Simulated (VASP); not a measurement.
Write the native input for VASP 6.6.1 that does the following.

* Task: relaxation of cell and atoms
* Functional: PBE
* Potentials or basis: VASP PAW PBE potentials, release 64 (Ga_d, Sb)
* Cutoff: 520 eV
* k mesh: 4 × 4 × 4
* Occupations: gaussian, width 0.15 eV
* Spin: no spin polarisation
* Further INCAR settings: PREC = Normal; LREAL = Auto; ALGO = Fast; EDIFF = 1e-05; ISYM = 0; IBRION = 2; EDIFFG = -0.03; NSW = 110; ISIF = 3

The structure of Ga3Sb lies in POSCAR:

```
Ga3Sb
1.0
    6.2253235200     -0.1125344100      0.0042657400
   -3.2101199200      5.4610384600      0.0134223600
    0.0036173700      0.0152315800      5.2698526000
Ga Sb
6 2
Direct
    0.1649185800      0.3497912300      0.7679336300
    0.6420543300      0.8379497600      0.7964929200
    0.1755801900      0.8776578600      0.7684022900
    0.8381546800      0.6719155000      0.2497466300
    0.3088353100      0.1509175100      0.2623713900
    0.8449261000      0.1582485100      0.2433476700
    0.6804791800      0.3674750300      0.7537287900
    0.3055614900      0.6783433300      0.2871291300
```

The cell was built by a generator and needn't be a form met in nature.

One way to write it, as run:

INCAR

```
SYSTEM = Ga3Sb
PREC = Normal ; ENCUT = 520
EDIFF = 1E-5 ; ISMEAR = 0
SIGMA = 0.15 ; LREAL = Auto
LASPH = .TRUE. ; NELM = 80
ALGO = Fast ; ISIF = 3
LWAVE = .FALSE. ; LCHARG = .FALSE.
GGA = PE ; IBRION = 2
NSW = 110 ; EDIFFG = -0.03
ISYM = 0 ; KPAR = 4
```

KPOINTS

```
Automatic mesh
0
G
  4 4 4
  0 0 0
```

Potentials or basis: VASP PAW PBE potentials, release 64 (Ga_d, Sb).

Run with:

```bash
$ cat potpaw_PBE.64/Ga_d/POTCAR potpaw_PBE.64/Sb/POTCAR > POTCAR
$ mpirun -np 4 vasp_std > vasp.out
```

Results of the run:

```
Relaxed volume                         : 21.81 Å³/atom
Relaxed cell                           : a = 6.254 Å, b = 6.228 Å, c = 5.154 Å, α = 90.04°, β = 90.19°, γ = 119.63°
Space group after relaxing (to 0.05 Å) : P1 (No. 1)
Energy gained by relaxing              : 22.8 meV/atom
Ionic steps                            : 38
Pressure after relaxing                : 0.2 GPa
Largest force after relaxing           : 0.027 eV/Å
Band gap on the k mesh                 : none (metal or under the smearing width)
```

Run time: 11 min on 4 MPI ranks on Intel(R) Xeon(R) Platinum 8488C (Sapphire Rapids), on a shared host, peak memory 0.34 GiB a rank.

Checking the settings:

There is a warning in the output of the VASP run above:

```
You have a (more or less) 'small supercell' and for smaller cells
it is recommended to use the reciprocal-space projection scheme!
The real-space optimization is not efficient for small cells and it
is also less accurate ...
Therefore, set LREAL=.FALSE. in the INCAR file.
```

LREAL = Auto evaluates the projectors on a real-space grid. That approximation is meant to save time in large cells, and LREAL = .FALSE. avoids its error.

The run was repeated with this line in the INCAR, and nothing else changed:

```
LREAL = .FALSE.
```

The warning no longer appears.

|  | first run | second run |
| --- | --- | --- |
| relaxed volume per atom (Å³) | 21.81 | 21.78 |
| relaxed length of the first cell vector (Å) | 6.254 | 6.253 |
| relaxed length of the second cell vector (Å) | 6.228 | 6.219 |
| relaxed length of the third cell vector (Å) | 5.154 | 5.145 |

Here the values hardly move, which could only be known by checking.

Both runs used VASP 6.6.1, the later one in a build with local bug fixes. The second took 57 min on one core of an Intel Xeon Platinum 8259CL, on a shared host.
